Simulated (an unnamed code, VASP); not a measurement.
# Te2Mo: VASP beside the unnamed code, part 2 of 2

Wanted: the spread between two codes on one cell, functional and k mesh. The cell is taken from a series of runs on this material, whose earlier steps may have relaxed, scaled, displaced or heated it; both programs get it as it stands.

VASP 6.6.1 and the unnamed code.

So far: The starting structure; VASP: G0W0 gap, PBE0 form with 20 % exact exchange with an exact-exchange share of 0.2.

## Step 3: unnamed code: G0W0 gap, PBE0 form with 20 % exact exchange with an exact-exchange share of 0.2

Level of this step: the unnamed code beside VASP: G0W0 on Kohn-Sham DFT, plane waves, PBE0 form with 20 % exact exchange (unnamed code).

The unnamed code runs on its PAW soft_1 files.

The same cell, functional and mesh now go to the unnamed code, which takes its cutoff from its data sets.

File input.yaml:

```yaml
crystal:
  lattice:
    - [3.5182, 0.0, 0.0]
    - [-1.7591, 3.0468505756, 0.0]
    - [0.0, 0.0, 13.9736]
  atoms:
    - { symbol: Te, position: [0.3333333333, 0.6666666667, 0.621] }
    - { symbol: Te, position: [0.6666666667, 0.3333333333, 0.121] }
    - { symbol: Te, position: [0.3333333333, 0.6666666667, 0.879] }
    - { symbol: Te, position: [0.6666666667, 0.3333333333, 0.379] }
    - { symbol: Mo, position: [0.3333333333, 0.6666666667, 0.25] }
    - { symbol: Mo, position: [0.6666666667, 0.3333333333, 0.75] }
kpoints:
  mp_grid: { grid: [6, 6, 2] }
hamiltonian:
  xc: { exchange: pbe, correlation: pbe, exx: { coeff: 0.2 } }
  pseudopotentials: { kind: paw, paw: { folder: soft_1 } }
scf:
  occupations: { method: fixed }
gw:
  n_empty_bands: 624
  ecut_chi: 150.0
  qp_bands: [v2, c2]
  qp_kpoints: band_edges
  screening: { model: contour_deformation }
```

Launch:

```
$ dft run input.yaml --threads 3 --pin off --max-ram 92160MiB --backend cuda --events-out ev --progress --plain --runs-dir out --devices 1 --max-vram 13GiB
```

Numbers of over 12 decimals in the logs are rounded to 6 here.

Output:

```text
GPUs: using 1 of 1 available (devices: 1).
Engine: dft, x86_64-unknown-linux-gnu
Pseudopotentials: kind: paw
Pseudopotential: Te, paw, valence charge 16, recommended cutoff 420 eV (normal), soft_1/Te.paw
Pseudopotential: Mo, paw, valence charge 14, recommended cutoff 420 eV (normal), soft_1/Mo.paw
Functional definition: unnamed
  parameter a_1 = 0.2
  exchange = (1 - a_1)*pbe_x + a_1*exact_x
  correlation = pbe_c
davidson cushion auto → on  (no smearing: the cushion is to keep the highest requested band from converging to the state above it; pin scf.eigensolver.cushion to override)
device memory: the entry about to start is reckoned to put 2.7 GiB on a device that reports 52.0 GiB free (of which the cap on the GPU budget leaves the run 13.0 GiB)
GPU FFT provider: cuFFT
GPU libraries: cuBLAS 13.8.2, cuFFT 12.4.0, cuSOLVER 12.3.4
Crystal: 6 atoms, lattice volume = 149.789 Å³
Basis set: ecut = 420 eV, 2909 PW (Γ)
Bands: 56, of which v1, the nominal top of the filled ones, is band 46 counted from 1 (45 counted from 0)
Symmetry: 24 space group operations
Space group: P63/mmc (ITA 194), of the structure as read, at distance tolerance 5.3e-5 Å
k-points: 14 of 72
Non-local potential: Te, projectors of the file, l = 0: 2, l = 1: 2, l = 2: 2, l = 3: 1
Non-local potential: Mo, projectors of the file, l = 0: 3, l = 1: 2, l = 2: 2, l = 3: 1
PAW form: soft (Blöchl's): semilocal exchange-correlation on the pseudo side does not see the compensation charge
PAW frozen core: Te, regenerated for the run's functional, and the local potential with it (the file was generated under x = pbe(κ = 0.804, μ = 0.219515), c = pbe(β = 0.066725))
PAW frozen core: Mo, regenerated for the run's functional, and the local potential with it (the file was generated under x = pbe(κ = 0.804, μ = 0.219515), c = pbe(β = 0.066725))
PAW one-centre angular grid: Te, 590 points (default); XC on 64 Gauss nodes
PAW one-centre angular grid: Mo, 590 points (default); XC on 64 Gauss nodes
Initial density: superposition of atomic densities (chi_scale 0.1, normalization cell, long waves kept (reshape's long-wave potential 0.01 eV rms))
Initial wavefunctions: pseudopotential atomic-orbital guess
GPU buffer pool allocated for 55296 grid points (all kernels)
GPU transforms: local potential and band sums: pruned to the plane-wave sphere, on 24×24×96
Functional: x = pbe(κ = 0.804, μ = 0.219515), c = pbe(β = 0.066725), warm-up for x = 0.8 pbe(κ = 0.804, μ = 0.219515) + 0.2 exact, c = pbe(β = 0.066725)
SCF iter   1: F=—  HF=-37835.155887 eV  |F-HF|=—  |Δ(HF+E_count)|=         —  Δρ=5.46e-2  dr2=6.46e0  ethr=1.00e-1  ⟨swp⟩=5.3  Hψ=2210  notcnv=0
preconditioner: auto → none  [insulator: Δε(μ)=0.749 eV  Ē_g=7.854 eV  n_scr=52 (ndim 8)  ℏωp=18.2 eV  f_vac=0.007]
SCF iter   2: F=—  HF=-37837.090586 eV  |F-HF|=—  |Δ(HF+E_count)|=    1.93e0  Δρ=7.87e-2  dr2=3.07e1  ethr=7.02e-3  ⟨swp⟩=3.8  Hψ=2201  notcnv=0
SCF iter   3: F=—  HF=-37834.669379 eV  |F-HF|=—  |Δ(HF+E_count)|=    2.42e0  Δρ=3.51e-2  dr2=7.07e0  ethr=7.02e-3  ⟨swp⟩=4.1  Hψ=2049  notcnv=0
iter 4 solved again at ethr=6.30e-4 eV; its pass at ethr=7.02e-3 eV (dr2=5.80e-1 eV) is discarded
SCF iter   4: F=—  HF=-37833.912000 eV  |F-HF|=—  |Δ(HF+E_count)|=   7.57e-1  Δρ=1.34e-2  dr2=5.73e-1  ethr=6.30e-4  ⟨swp⟩=3.0  Hψ=3521  notcnv=0
SCF iter   5: F=—  HF=-37833.849631 eV  |F-HF|=—  |Δ(HF+E_count)|=   6.24e-2  Δρ=1.62e-3  dr2=2.89e-3  ethr=6.23e-4  ⟨swp⟩=3.0  Hψ=1834  notcnv=0
SCF iter   6: F=—  HF=-37833.849678 eV  |F-HF|=—  |Δ(HF+E_count)|=   4.74e-5  Δρ=4.21e-4  dr2=1.58e-4  ethr=3.14e-6  ⟨swp⟩=4.5  Hψ=2393  notcnv=0
SCF iter   7: F=—  HF=-37833.849704 eV  |F-HF|=—  |Δ(HF+E_count)|=   2.54e-5  Δρ=1.98e-4  dr2=1.01e-4  ethr=1.72e-7  ⟨swp⟩=3.0  Hψ=1931  notcnv=0
SCF iter   8: F=-37833.849691 eV  HF=-37833.849692 eV  |F-HF|=8.17e-7  |Δ(HF+E_count)|=   1.23e-5  Δρ=2.72e-5  dr2=9.20e-7  ethr=1.10e-7  ⟨swp⟩=3.0  Hψ=1842  notcnv=0
SCF 1 stopped early in 8 iterations: F = -37833.849691 eV  dr2 = 9.20e-7
  greatest PAW one-centre occupation: 0.999 electrons in one spin orbital (limit 2), on the Mo atom at site 5 (counted from 0), in its partial waves of l = 0
device memory: the entry about to start is reckoned to put 3.3 GiB (of the 3.4 GiB reckoned in all, the device holds 0.1 GiB already) on a device that reports 51.0 GiB free (of which the cap on the GPU budget leaves the run 13.0 GiB)
GPU FFT provider: cuFFT
GPU libraries: cuBLAS 13.8.2, cuFFT 12.4.0, cuSOLVER 12.3.4
Initial density: handed on by an earlier stage of this run
Initial wavefunctions: those handed on with the density
GPU buffer pool allocated for 55296 grid points (all kernels)
GPU transforms: local potential and band sums: pruned to the plane-wave sphere, on 24×24×96
Functional: x = 0.8 pbe(κ = 0.804, μ = 0.219515) + 0.2 exact, c = pbe(β = 0.066725)
[...]
Exchange-term sweep: 11 of 14 (spin, k) points
Exchange-term sweep: 12 of 14 (spin, k) points
Exchange-term sweep: 13 of 14 (spin, k) points
Exchange-term sweep: 14 of 14 (spin, k) points
G₀W₀ screening: q 1/14
[... further progress lines ...]
hybrid SCF converged: 2 outer / 12 inner (+8 warm-up), last move |dexx| = 1.40e-6 eV, tail = 4.57e-8 eV
Stability not checked: this state was not tested for a lower state beside it, because the functional holds exact exchange (a hybrid, or Hartree-Fock), whose exchange loop this test does not read (fock_operator; see scf.lower_state_search)
Free energy (F): -37847.826215 eV
Frozen-core exchange: fock
Harris-Foulkes:  -37847.826215 eV  (|F-HF|=8.00e-11)
Internal energy: -37847.826215 eV  (E = F + TS)
E sigma→0 (E₀):  -37847.826215 eV
Fermi energy:    11.950828 eV
--- Per-component energies (eV) ---
  E_band       = -1332.169443
  E_kinetic    = 1533.340223
  E_local      = -8818.107062  (includes V_loc(G=0)·N_el)
  E_nonlocal   = 557.296301
  E_hartree    = 4165.474179
  E_xc         = -688.587804
  E_vxc        = -693.424787  (∫ρ·V_xc dr)
  E_exx        = -242.123171  (= α·E_x^exact, valence–valence)
  E_paw        = -25037.263874  (= ΣΔE_a)
  E_vpaw       = -1757.977504  (= ΣTr[D̂ρ^β])
  E_aug_tail   = 0.000466  (compensation charges beyond the density's cutoff)
  E_ewald      = -9316.621616
  E_core_change = -1.233857  (= ΣΔE_core)
  E_smearing   = -0.000000  (= −TS)
  E_closure    = -0.000000  (closes the sum)
  Σ components = -37847.826215   (vs F -37847.826215, Δ=0.00e0)
--- Band table (eV; the first three rows and the last of 14) ---
  k-point 0: bands = [... 42 lower, 10.8114, 10.8114, 11.5239, 11.9508, 15.8655, 15.8655, 16.0137, 16.0137]
  k-point 1: bands = [... 42 lower, 10.7913, 10.7913, 11.8414, 11.8414, 15.9076, 15.9076, 15.9076, 15.9076]
  k-point 2: bands = [... 42 lower, 10.5643, 10.8241, 11.4485, 11.5857, 14.7118, 14.9957, 15.0240, 15.2679]
  k-point 13: bands = [... 42 lower, 9.6764, 9.6764, 11.7421, 11.7421, 13.7955, 13.7955, 14.4990, 14.4990]
  guard bands above this table: 6 of the run's 56 bands. The solve was not asked for them (output.publish_guard_bands: true or output.eigenvalues: true publishes all)
--- G₀W₀: contour deformation, 7 samples at zero and on the imaginary axis and 1 off it, 72 q-points, 624 empty bands' worth ---
  eigenvalues of the whole cell's RPA ε∞ on this k-mesh (on a slab, of 1 + 4πα/V) = 7.6514, 13.4080, 13.4080; static W/v taken at q = 0 is 0.079165
  bands read: the sum over 670 bands ends inside a degenerate multiplet in 1 slot, whose members it reads at an even weight; the widest, k=1: bands 669 to 672 (counted from 1) at 2/4 each
  gw.qp_kpoints: band_edges: 12 of 14 stored k-points solved, in 1 pass; an edge of the gap read off the rows below is read off those points alone
    valence top: of the k-points left out ik 7 came nearest to being solved in a further pass, in band 46 (counted from 1, as in the quasiparticle table): it holds the edge there only if its correction is more favourable than any solved in that band by at least 0.473 eV; those differ by 0.366 eV
    conduction bottom: of the k-points left out ik 7 came nearest to being solved in a further pass, in band 47 (counted from 1, as in the quasiparticle table): it holds the edge there only if its correction is more favourable than any solved in that band by at least 0.417 eV; those differ by 0.243 eV
    ik  band        ε_KS         Σx   Σc(E_QP)       V_xc       Z   E_QP_lin       E_QP  E_QP is
     0    45     11.5239   -16.2889     0.9625   -15.2819  0.7978    11.4793    11.4794  root
     0    46     11.9508   -18.7544     0.2470   -18.7653  0.7641    12.2082    12.2087  root
     0    47     15.8655   -12.4707    -4.0029   -16.1956  0.7732    15.5888    15.5875  root
     0    48     15.8655   -12.4707    -4.0029   -16.1956  0.7732    15.5888    15.5875  root
     1    45     11.8414   -18.1701     0.4315   -17.9354  0.7713    12.0379    12.0382  root
     1    46     11.8414   -18.1701     0.4315   -17.9354  0.7713    12.0379    12.0382  root
     1    47     15.9076   -12.4385    -4.0217   -16.1725  0.7714    15.6213    15.6198  root
     1    48     15.9076   -12.4385    -4.0217   -16.1725  0.7714    15.6213    15.6198  root
     2    45     11.4485   -18.5516     0.5190   -18.3081  0.7624    11.7232    11.7240  root
     2    46     11.5857   -16.3692     0.9063   -15.4237  0.7984    11.5465    11.5466  root
     2    47     14.7118   -12.8201    -3.9498   -16.5168  0.7692    14.4595    14.4586  root
     2    48     14.9957   -13.2829    -4.0157   -17.1266  0.7775    14.8240    14.8236  root
     3    45     11.4885   -17.8712     0.6374   -17.4119  0.7735    11.6663    11.6666  root
     3    46     11.4885   -17.8712     0.6374   -17.4119  0.7735    11.6663    11.6666  root
     3    47     14.8748   -13.0444    -3.9841   -16.7947  0.7692    14.6418    14.6410  root
     3    48     14.8748   -13.0444    -3.9841   -16.7947  0.7692    14.6418    14.6410  root
     4    45     10.9049   -17.8176     1.0011   -17.0031  0.7709    11.0910    11.0915  root
     4    46     11.0693   -18.1294     0.8907   -17.4476  0.7702    11.2777    11.2782  root
     4    47     13.9789   -13.7073    -3.9353   -17.4919  0.7601    13.8285    13.8282  root
     4    48     14.3480   -14.2050    -3.8689   -17.9205  0.7581    14.1949    14.1946  root
     6    45     11.2531   -16.6217     0.8980   -15.7688  0.7885    11.2982    11.2982  root
     6    46     11.5651   -17.0362     0.7680   -16.3296  0.7895    11.6266    11.6266  root
     6    47     14.1228   -15.7835    -4.0880   -19.8266  0.7426    14.0780    14.0780  root
     6    48     14.1955   -15.5700    -4.1257   -19.6291  0.7434    14.1289    14.1289  root
[...]
12    45     11.6282   -17.7322     0.2371   -17.7857  0.7581    11.9181    11.9189  root
    12    46     11.9006   -18.4313     0.0963   -18.6297  0.7578    12.1946    12.1953  root
    12    47     13.7880   -15.1220    -3.8850   -18.9302  0.7502    13.7113    13.7112  root
    12    48     13.7880   -15.1220    -3.8850   -18.9302  0.7502    13.7113    13.7112  root
    13    45     11.7421   -17.9755     0.1657   -18.1007  0.7583    12.0323    12.0330  root
    13    46     11.7421   -17.9755     0.1657   -18.1007  0.7583    12.0323    12.0330  root
    13    47     13.7955   -15.1180    -3.8882   -18.9277  0.7503    13.7170    13.7169  root
    13    48     13.7955   -15.1180    -3.8882   -18.9277  0.7503    13.7170    13.7169  root
```

Elapsed: 1.8 min, on 1 × NVIDIA H100 80GB HBM3 (shared by up to 6 runs) with 3 threads of AMD EPYC 7R13 (Zen 3), shared host; peak memory 2.9 GiB.

Reading the cycles: dr2 is the Hartree energy of the density residual (eV), the measure of convergence; HF is the Harris–Foulkes estimate of the energy, which meets the free energy F at convergence.

## Step 4: Side by side

Known differences besides the potentials themselves: exact exchange at q = 0 is treated differently, which shows on coarse meshes; VASP keeps PBE cores, the unnamed code makes them for the functional; fixed occupations in the unnamed code, narrow Gaussian smearing in VASP; the data sets hold 92 valence electrons in the unnamed code (on its PAW soft_1 files) and 52 in VASP; the cutoff is 420 eV in the unnamed code and 370 eV in VASP; the unnamed code integrates over frequency by contour deformation, VASP on a grid of NOMEGA points; the unnamed code's G0W0 levels solve the quasiparticle equation, VASP's are linearised. Total energies have different zeros and are not compared.

The two programs side by side:

```
                   quantity  unnamed  VASP  difference
  G0W0 gap on the mesh (eV)    1.24  1.31       -0.07
Kohn-Sham gap under it (eV)    1.67  1.67       -0.01
```

## Step 5: Outcome

- difference in G0W0 gap on the mesh (G0W0 gap, PBE0 form with 20 % exact exchange with an exact-exchange share of 0.2): -0.067 eV

In words: The difference in G0W0 gap on the mesh is -0.067 eV (G0W0 gap, PBE0 form with 20 % exact exchange with an exact-exchange share of 0.2). The data sets hold unlike numbers of valence electrons (92 in the unnamed code and 52 in VASP), so part of the differences may come from the potentials. Such differences can come from data sets, numerical settings and the points named under the comparisons, not from the functional's error against experiment.

## A fault in the set-up: too few frequencies

The run discussed here is from an earlier part, so its input isn't shown above.

One setting of VASP's G0W0 run needs a second look, although the log doesn't warn of it: the frequency grid. The input set NOMEGA = 64 and nothing else about the grid, which reaches 226 eV with a spacing of 0.60 eV near 10 eV. Unless CSHIFT is set, fewer frequencies also mean a wider broadening of the response, and a wide broadening shifts the quasiparticle levels.

The cure is more frequencies, with the end of the grid's dense part (OMEGAMAX) set by hand. CSHIFT is fixed as well, or the broadening would change with every grid. After a fresh ground state and empty bands, the GW step runs with these changes:

```diff
-NOMEGA = 64
+NOMEGA = 384
+MAXMEM = 1400
+OMEGAMAX = 30
+CSHIFT = 0.2
```

MAXMEM only caps each rank's memory. Started by `mpirun -np 16 vasp_std`, it gives these band edges in OUTCAR:

```text
 k-point   1 :       0.0000    0.0000    0.0000
  band No.  KS-energies  QP-energies   sigma(KS)   V_xc(KS)     V^pw_x(r,r')   Z            occupation Imag(sigma)
    ...
     26       7.6050       7.8808     -15.2515     -15.6149     -15.5883       0.7587       2.0000       0.0002
    ...
 k-point   5 :       0.1667    0.1667    0.0000
  band No.  KS-energies  QP-energies   sigma(KS)   V_xc(KS)     V^pw_x(r,r')   Z            occupation Imag(sigma)
    ...
     27       9.2771       9.1276     -13.4182     -13.2235      -9.8678       0.7681       0.0000      -0.0482
```

One finer run alone wouldn't show convergence, so it is part of a series:

| run | NOMEGA | OMEGAMAX (eV) | CSHIFT (eV) | spacing near 10 eV (eV) | gap (eV) |
| --- | --- | --- | --- | --- | --- |
| first run | 64 | default | default | 0.60 | 1.307 |
| the same again | 64 | default | default | 0.60 | 1.307 |
| test | 192 | 30 | 0.4 | 0.30 | 1.256 |
| test | 192 | 30 | 0.2 | 0.30 | 1.247 |
| rerun | 384 | 30 | 0.2 | 0.15 | 1.247 |

Doubling the grid from 192 to 384 points moves the gap by under 1 meV. Halving the broadening from 0.4 to 0.2 eV moves it by 9 meV. That leaves about 0.02 eV of doubt from the frequency integration. The first run was on 16 MPI ranks of Intel Xeon 6975P-C (Granite Rapids), shared host. The new runs used another build of VASP 6.6.1, on 16 MPI ranks of AMD EPYC (Zen 4) in a virtual machine, shared host.

The quasiparticle gap on this mesh is 1.25 eV, not 1.31 eV: the first grid put it 0.06 eV (5 %) too high. The GW correction to the starting gap is -0.43 eV in place of -0.37 eV. Any other number that rests on VASP's first quasiparticle levels is still that of the coarse grid. The reruns keep the bands, response cutoff and k mesh of the first, so they say nothing about convergence in those.

Beside the unnamed code, whose run is unchanged:

| quantity (eV) | unnamed code | VASP, first | VASP, rerun | difference, first | difference, rerun |
| --- | --- | --- | --- | --- | --- |
| G0W0 gap | 1.24 | 1.31 | 1.25 | -0.07 | -0.01 |

The two programs' G0W0 gaps were 0.07 eV apart, and now are 0.01 eV apart. Most of the first difference came from VASP's frequency grid.

[Lines on the potential files, build, host, timing and source positions are cut from VASP's logs without a mark.]

[Logs are printed without paths, hosts, clocks, repeated set-up lines and the standing remarks that a program may print on its own settings, such as how far it seeks lower states.]

[Hosts, paths, dates, database ids (printed as entryN), source tags and the programs' standing remarks are cut or masked in the printed files.]
